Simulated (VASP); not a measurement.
# Ru (a cell with a defect) in VASP: single point with PBE

Aim: the single point of Ru (a cell with a defect) with PBE.

All numbers are computed with VASP 6.6.1; they aren't measurements. Logs are shortened: lines on timing, memory, paths and dates and some standing lists are left out, and cuts for length are marked.

### Step 1. The cell of the first run

The cell holds a defect, 15 atoms: a = 5.483 Å, b = 5.483 Å, c = 8.709 Å, α = 90.00°, β = 90.00°, γ = 120.00°.

### Step 2. Single point, PBE

File INCAR:

```
SYSTEM = Ru
  PREC = Accurate
  ENCUT = 400
  EDIFF = 1E-6
  ISMEAR = -1
  SIGMA = 0.5
  LREAL = .FALSE.
  LASPH = .TRUE.
  NELM = 120
  ALGO = Normal
  ISIF = 2
  LWAVE = .FALSE.
  LCHARG = .FALSE.
  GGA = PE
  NBANDS = 118
  GGA_COMPAT = .FALSE.
```

File KPOINTS:

```
Automatic mesh
0
G
  4 4 2
  0 0 0
```

File POSCAR:

```
Ru
1.0
    5.4830553700      0.0000000600      0.0000000000
   -2.7415277300      4.7484652100      0.0000000000
    0.0000000000      0.0000000000      8.7086425000
Ru
15
Direct
    0.1766308839      0.3357230008      0.1254711053
    0.3525000781      0.1755862035      0.3662359547
    0.3525906394      0.1756312707      0.8847756697
    0.1766314584      0.8395811727      0.1254707608
    0.3263818340      0.6625290154      0.3730527462
    0.1136525468      1.0561907419      0.6255330839
    0.3263193295      0.6624984793      0.8779758728
    0.6931431102      0.3459045999      0.1254629525
    0.8480315095      0.1677676710      0.3811912132
    0.6847319104      0.3417156675      0.6255472078
    0.8480236163      0.1677628273      0.8698242005
    0.6732403938      0.8359595752      0.1254700718
    0.8480229599      0.6789305189      0.3811822566
    0.5734916091      0.7860960964      0.6255049510
    0.8480149483      0.6789279918      0.8698332719
```

Potentials or basis: VASP PAW PBE potentials, release 64 (Ru_pv).

On the command line:

```sh
cat potpaw_PBE.64/Ru_pv/POTCAR > POTCAR
mpirun -np 1 vasp_std > vasp.out
```

OUTCAR:

```text
SYSTEM = Ru
   PREC = Accurate
   ENCUT = 400
   EDIFF = 1E-6
   ISMEAR = -1
   LREAL = .FALSE.
   LASPH = .TRUE.
   NELM = 120
   ISIF = 2
   GGA = PE

 ion  position               nearest neighbor table
   1  0.177  0.336  0.125-   3 2.63   2 2.64   7 2.66   5 2.66   8 2.68  11 2.72   9 2.72   4 2.72
                            12 2.73  12 2.75   4 2.76   8 2.80
   2  0.353  0.176  0.366-   6 2.53   4 2.64   1 2.64   8 2.65  13 2.74   9 2.74   5 2.74   5 2.74
                             9 2.75  13 2.75  10 2.75
   3  0.353  0.176  0.885-   6 2.53   4 2.63   1 2.63   8 2.65  15 2.74  11 2.74   7 2.74   7 2.75
                            11 2.75  15 2.75  10 2.75
   4  0.177  0.840  0.125-   3 2.63   2 2.64   7 2.66   5 2.66   8 2.68  15 2.72  13 2.72   1 2.72
                            12 2.73  12 2.75   1 2.76   8 2.80
   5  0.326  0.663  0.373-  14 2.49   4 2.66   1 2.66   9 2.67  13 2.67  12 2.71   2 2.74   2 2.74
                            13 2.82   9 2.82
   6  0.114  0.056  0.626-   3 2.53   2 2.53  14 2.56  10 2.71  11 2.81  15 2.81   9 2.81  13 2.81
[... 5 lines left out ...]
   9  0.848  0.168  0.381-  10 2.66   5 2.67  13 2.68   1 2.72  12 2.73   8 2.73   2 2.74   2 2.75
                            13 2.80   6 2.81   5 2.82  14 2.83
  10  0.685  0.342  0.626-  15 2.66  11 2.66  13 2.66   9 2.66   6 2.71   3 2.75   2 2.75  14 2.79
                            14 2.79
  11  0.848  0.168  0.870-  10 2.66   7 2.67  15 2.68   1 2.72  12 2.73   8 2.73   3 2.74   3 2.75
                            15 2.80   6 2.81   7 2.82  14 2.83
  12  0.673  0.836  0.125-   7 2.71   5 2.71  15 2.73  11 2.73  13 2.73   9 2.73   4 2.73   1 2.73
                             8 2.74   8 2.74   1 2.75   4 2.75
  13  0.848  0.679  0.381-  10 2.66   5 2.67   9 2.68   4 2.72  12 2.73   8 2.73   2 2.74   2 2.75
                             9 2.80   6 2.81   5 2.82  14 2.83
  14  0.573  0.786  0.626-   5 2.49   7 2.49   6 2.56  10 2.79  10 2.79   9 2.83  11 2.83  13 2.83
                            15 2.83
  15  0.848  0.679  0.870-  10 2.66   7 2.67  11 2.68   4 2.72  12 2.73   8 2.73   3 2.74   3 2.75
                            11 2.80   6 2.81   7 2.82  14 2.83

  LATTYP: Found a hexagonal cell.
 ALAT       =     5.4830553700
 C/A-ratio  =     1.5882827935

  Lattice vectors:

 A1 = (   5.4830553700,   0.0000000600,   0.0000000000)
 A2 = (  -2.7415277300,   4.7484652100,   0.0000000000)
 A3 = (   0.0000000000,   0.0000000000,   8.7086425000)

Analysis of symmetry for initial positions (statically):
=====================================================================
 Subroutine PRICEL returns:
 Original cell was already a primitive cell.

 Routine SETGRP: Setting up the symmetry group for a
 hexagonal supercell.

 Subroutine GETGRP returns: Found  1 space group operations
 (whereof  1 operations were pure point group operations)
 out of a pool of 24 trial point group operations.

The static configuration has the point symmetry C_1 .

Analysis of symmetry for dynamics (positions and initial velocities):
=====================================================================
 Subroutine PRICEL returns:
 Original cell was already a primitive cell.

 Routine SETGRP: Setting up the symmetry group for a
 hexagonal supercell.

 Subroutine GETGRP returns: Found  1 space group operations
 (whereof  1 operations were pure point group operations)
 out of a pool of 24 trial point group operations.

The dynamic configuration has the point symmetry C_1 .

 Subroutine INISYM returns: Found  1 space group operations
 (whereof  1 operations are pure point group operations),
 and found     1 'primitive' translations

----------------------------------------------------------------------------------------

                                     Primitive cell

  volume of cell :     226.7391

  direct lattice vectors                    reciprocal lattice vectors
     5.483055370  0.000000060  0.000000000     0.182380065  0.105297182  0.000000000
    -2.741527730  4.748465210  0.000000000    -0.000000002  0.210594360  0.000000000
     0.000000000  0.000000000  8.708642500     0.000000000  0.000000000  0.114828459

  length of vectors
[... 47 lines left out ...]
  Cartesian coordinates                     Fractional coordinates (reciprocal lattice)
     0.045595016  0.026324295  0.000000000     0.250000000  0.000000000  0.000000000
    -0.000000001  0.052648590  0.000000000     0.000000000  0.250000000  0.000000000
     0.000000000  0.000000000  0.057414230     0.000000000  0.000000000  0.500000000

  Length of vectors
     0.052648590  0.052648590  0.057414230

  Shift w.r.t. Gamma in fractional coordinates (k-lattice)
     0.000000000  0.000000000  0.000000000

 Subroutine IBZKPT returns following result:
 ===========================================

 Found     20 irreducible k-points:

 Following reciprocal coordinates:
            Coordinates               Weight
  0.000000  0.000000  0.000000      1.000000
  0.250000  0.000000  0.000000      2.000000
  0.000000  0.250000  0.000000      2.000000
 -0.250000  0.250000  0.000000      2.000000
  0.500000  0.000000  0.000000      1.000000
  0.000000  0.500000  0.000000      1.000000
[... 12 lines left out ...]
 -0.250000  0.500000  0.500000      2.000000
  0.500000  0.250000  0.500000      2.000000
   k-points           NKPTS =     20   k-points in BZ     NKDIM =     20   number of bands    NBANDS=    118
   number of dos      NEDOS =    301   number of ions     NIONS =     15
   total plane-waves  NPLWV =  77760
   dimension x,y,z NGX =    36 NGY =   36 NGZ =   60
   dimension x,y,z NGXF=    72 NGYF=   72 NGZF=  120
   ions per type =              15
   NGX,Y,Z   is equivalent  to a cutoff of  10.92, 10.92, 11.45 a.u.
   NGXF,Y,Z  is equivalent  to a cutoff of  21.83, 21.83, 22.91 a.u.
 SYSTEM =  Ru
   PREC   = accura    normal or accurate (medium, high low for compatibility)
   ISTART =      0    job   : 0-new  1-cont  2-samecut
   ICHARG =      2    charge: 1-file 2-atom 10-const
   ISPIN  =      1    spin polarized calculation?
   LNONCOLLINEAR =      F non collinear calculations
   LSORBIT =      F    spin-orbit coupling
   LASPH  =      T    aspherical Exc in radial PAW
   ENCUT  =  400.0 eV  29.40 Ry    5.42 a.u.   8.94  8.94 14.20*2*pi/ulx,y,z
   NELM   =    120;   NELMIN=  2; NELMDL= -5     # of ELM steps
   EDIFF  = 0.1E-05   stopping-criterion for ELM
   LREAL  =      F    real-space projection
   EDIFFG = 0.1E-04   stopping-criterion for IOM
   NSW    =      0    number of steps for IOM
   IBRION =     -1    ionic relax: 0-MD 1-quasi-New 2-CG
   NFREE  =      0    steps in history (QN), initial steepest desc. (CG)
   ISIF   =      2    stress and relaxation
   ISYM   =      2    0-nonsym 1-usesym 2-fastsym
   POTIM  = 0.5000    time-step for ionic-motion
   TEBEG  =    0.0;   TEEND  =   0.0 temperature during run
   PSTRESS=    0.0 pullay stress
   NELECT =     210.0000    total number of electrons
   NUPDOWN=      -1.0000    fix difference up-down
   EMIN   =  10.00;   EMAX   =-10.00  energy-range for DOS
   EFERMI =   0.00;   METHOD = LEGACY
   ISMEAR =    -1;   SIGMA  =   0.50  broadening in eV -4-tet -1-fermi 0-gaus
   EFERMI_NEDOS =   21; number of points for ismear=-14 and -15
   IALGO  =     38    algorithm
   IMIX   =      4    mixing-type and parameters
     AMIX     =   0.40;   BMIX     =  1.00
     AMIX_MAG =   1.60;   BMIX_MAG =  1.00
  volume/ion in A,a.u.               =      15.12       102.01
  Fermi-wavevector in a.u.,A,eV,Ry     =   1.595778  3.015583 34.647337  2.546507
  Thomas-Fermi vector in A             =   2.693644
   LORBIT       =      0    0 simple, 1 ext, 2 COOP (PROOUT), +10 PAW based schemes
   GGA     = PE    functional components
   LHFCALC =     F    Hartree Fock is set to
   AEXX    =    0.0000 exact exchange contribution
   IVDW    =     0    specifies the selected vdW correction
   LEPSILON=     F    determine dielectric tensor
   LRPA    =     F    only Hartree local field effects (RPA)
 non-spin polarized calculation
  energy-cutoff  :      400.00
  volume of cell :      226.74
 maximum number of plane-waves:      4145
   NGX = 17   NGY = 17   NGZ = 29

 number of electron     210.0000017 magnetization

 Free energy of the ion-electron system (eV)
  ---------------------------------------------------
  ext. energy  EPLUGINS =         0.00000000
  ---------------------------------------------------
  free energy    TOTEN  =      -141.20294025 eV

  energy without entropy =     -127.30997045  energy(sigma->0) =     -134.25645535

 E-fermi :  11.1167     XC(G=0): -13.3806

 val. band max:       11.1111753347   @ k =  -0.2500   0.5000   0.5000
 cond. band min:      11.1304720409   @ k =  -0.2500   0.2500   0.0000
 fundamental gap:      0.0192967062
 Fermi energy:        11.1167366006

 k-point     1 :       0.0000    0.0000    0.0000
  band No.  band energies     occupation
      1     -32.3623      2.00000
      2     -32.3054      2.00000
      3     -32.2895      2.00000
      4     -32.2598      2.00000
      5     -32.2200      2.00000
      6     -32.2081      2.00000
[... 2389 lines left out ...]
    116      11.9632      0.31078
    117      12.0472      0.26919
 [bands above 117 left out]

------------------------ aborting loop because EDIFF is reached ----------------------------------------

  FORCE on cell =-STRESS in cart. coord.  units (eV):
  Direction    XX          YY          ZZ          XY          YZ          ZX
  --------------------------------------------------------------------------------------
  -------------------------------------------------------------------------------------
  Total       -7.8729357     -9.6331359     -4.8043030      1.5398868      0.0124836      0.0001544
  in kB      -55.6315203    -68.0693984    -33.9480329     10.8811058      0.0882116      0.0010913
  external PRESSURE =     -52.5496505 kB  Pullay stress =       0.0000000 kB

 VOLUME and BASIS-vectors are now :
 -----------------------------------------------------------------------------
  energy-cutoff  :      400.00
  volume of cell :      226.74
      direct lattice vectors                 reciprocal lattice vectors
     5.483055370  0.000000060  0.000000000     0.182380065  0.105297182  0.000000000
    -2.741527730  4.748465210  0.000000000    -0.000000002  0.210594360  0.000000000
     0.000000000  0.000000000  8.708642500     0.000000000  0.000000000  0.114828459

 POSITION                                       TOTAL-FORCE (eV/Angst)
 -----------------------------------------------------------------------------------
      0.04808      1.59417      1.09268        -0.026623      0.010197      0.005036
      1.45140      0.83376      3.18942        -0.000299     -0.000165      0.030907
      1.45178      0.83398      7.70520        -0.004367     -0.002913     -0.034631
     -1.33326      3.98672      1.09268        -0.004737     -0.028257      0.004102
     -0.02677      3.14600      3.24878         0.014201      0.008145     -0.015936
      0.46911      0.26682      5.44754         0.012488      0.006748     -0.002563
     -0.02703      3.14585      7.64598         0.016804      0.009969      0.012293
      2.85224      1.64252      1.09261         0.007481      0.004512      0.002588
      4.18986      0.79664      3.31966         0.019987      0.011798      0.019781
      2.81760      1.62262      5.44767        -0.060447     -0.034921     -0.003671
      4.18983      0.79662      7.57499         0.020410      0.009807     -0.020823
      1.39961      3.96953      1.09267        -0.029554     -0.017222      0.002603
      2.78845      3.22388      3.31958         0.020609      0.012123      0.020344
      0.98938      3.73275      5.44730        -0.004956     -0.003181      0.000925
      2.78841      3.22387      7.57507         0.019004      0.013359     -0.020955
 -----------------------------------------------------------------------------------
    total drift:                                0.000466     -0.000304     -0.000813

  FREE ENERGIE OF THE ION-ELECTRON SYSTEM (eV)
  ---------------------------------------------------
  free  energy   TOTEN  =      -141.2029402528 eV

  energy  without entropy=     -127.3099704524  energy(sigma->0) =     -134.25645535
```

Run time: 20 min. Hardware: 1 thread of Intel Xeon Platinum 8488C (Sapphire Rapids), shared host; peak memory 0.42 GiB.

What came out:

- Free energy: -141.2029 eV
- Pressure: -5.3 GPa
- Largest force: 0.070 eV/Å
- Band gap on the k mesh: zero (bands 105 and 106 overlap by 1.09 eV)

Forces on the atoms (eV/Å):
```
Ru  -0.027  0.010  0.005
Ru   0.000  0.000  0.031
Ru  -0.004 -0.003 -0.035
Ru  -0.005 -0.028  0.004
Ru   0.014  0.008 -0.016
Ru   0.012  0.007 -0.003
Ru   0.017  0.010  0.012
Ru   0.007  0.005  0.003
Ru   0.020  0.012  0.020
Ru  -0.060 -0.035 -0.004
Ru   0.020  0.010 -0.021
Ru  -0.030 -0.017  0.003
Ru   0.021  0.012  0.020
Ru  -0.005 -0.003  0.001
Ru   0.019  0.013 -0.021
```

Caveat: the k points lie up to 0.36 Å⁻¹ apart, too coarse for converged energies and pressures of a metal; so wide a smearing shifts energies and pressures.

The «fundamental gap» in VASP's log is the distance between the sampled levels on either side of the Fermi energy, which even a metal has on a finite mesh.

Follow-up:

The output of the VASP run above holds a warning:

```
Your highest band is occupied at some k-points! Unless you are
performing a calculation for an insulator or semiconductor, without
unoccupied bands, you have included TOO FEW BANDS!! Please increase
the parameter NBANDS in file INCAR to ensure that the highest band
is unoccupied at all k-points. It is always recommended to include
a few unoccupied bands to accelerate the convergence of
molecular-dynamics runs (even for insulators or semiconductors),
since the presence of unoccupied bands improves wavefunction
prediction and helps to suppress 'band-crossings'.
```

With 118 bands the highest one wasn't always empty. A run without an empty band can't tell whether further states should be occupied, and if they should, its results are off.

The run was repeated with this line in the INCAR, all else as before:

```
NBANDS = 166
```

The warning no longer appears.

|  | first run | second run |
| --- | --- | --- |
| energy per atom, σ → 0 (eV) | -8.9504 | -8.9263 |
| pressure (GPa) | -5.25 | -4.07 |
| largest force on an atom (eV/Å) | 0.070 | 0.035 |

With the change the energy per atom rises by 0.0241 eV and the pressure rises by 1.18 GPa. As far as this setting goes, the second run's values are the better ones. The other settings and the input cell are as before, and weren't tested.

Both runs used VASP 6.6.1, the later one in a build with local bug fixes that don't change this comparison. The second took 8.8 min on one core of an Intel Xeon 6975P-C, on a shared host.
